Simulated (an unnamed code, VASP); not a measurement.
# One calculation of B5W, two programs

```
B W
1.0
     4.01197    0.00000    0.00000
     0.00000    4.01197    0.00000
     0.00000    0.00000    4.20006
B W
5 1
Direct
  0.50000 0.50000 0.66544
  0.50000 0.50000 0.33456
  0.50000 0.00000 0.50000
  0.00000 0.50000 0.50000
  0.50000 0.50000 0.00000
  0.00000 0.00000 0.00000
```

Alike in both runs: task relaxation of cell and atoms; functional PBE; k mesh 4 × 4 × 4; occupations gaussian, width 0.1 eV; no spin polarisation.

```csv
,VASP,unnamed code
version,VASP 6.6.1,unnamed code
potentials or method,"VASP PAW PBE potentials, release 64 (B, W_sv), cutoff 600 eV","scalar-relativistic, plane waves, PAW"
valence electrons in the cell,29,29
```

```tsv
	VASP	unnamed code	unnamed code less VASP
gap on the k mesh at the Fermi level, each at its own relaxed structure (eV)	none	none	-
relaxed volume (Å³/atom)	8.77	8.78	+0.007
relaxed cell length with the largest relative difference (Å)	6.015	6.021	+0.0057
```

A gap of «none» marks a metal or a gap that the smearing closes.

The k mesh is coarse, so the values compare programs but aren't converged. Neither program's run includes spin-orbit coupling. Noted on VASP's run: the volume moved by over 15 %; too few bands were computed for a metal, which may touch its energy and stress.

Run times:

- unnamed code: 37 s of wall time on 1 thread of an Arm Neoverse V1, started by `dft run input.yaml --threads 1 --pin off --max-ram 2560MiB --backend cpu --events-out ev --progress --plain --runs-dir out`.

Each run was timed once on a host shared with other jobs, which can slow it. The unnamed code's time covers its whole relaxation, of 19 steps. The unnamed code was a development build. These times show the scale of the cost.

A second look at the settings:

The output of the VASP run above holds a warning:

```
Your highest band is occupied at some k-points! Unless you are
performing a calculation for an insulator or semiconductor, without
unoccupied bands, you have included TOO FEW BANDS!! Please increase
the parameter NBANDS in file INCAR to ensure that the highest band
is unoccupied at all k-points. It is always recommended to include
a few unoccupied bands to accelerate the convergence of
molecular-dynamics runs (even for insulators or semiconductors),
since the presence of unoccupied bands improves wavefunction
prediction and helps to suppress 'band-crossings'.
```

With 18 bands the highest one wasn't always empty. A run without an empty band can't tell whether further states should be occupied, and if they should, its results are off.

So the calculation was run again with this line in the INCAR, all else as before:

```
NBANDS = 26
```

The warning no longer appears.

|  | first run | second run |
| --- | --- | --- |
| relaxed volume per atom (Å³) | 8.77 | 8.77 |
| relaxed length of the third cell vector (Å) | 6.015 | 6.010 |

Here the values hardly move, which could only be known by checking.

Both runs used VASP 6.6.1, the later one in a build with local bug fixes.
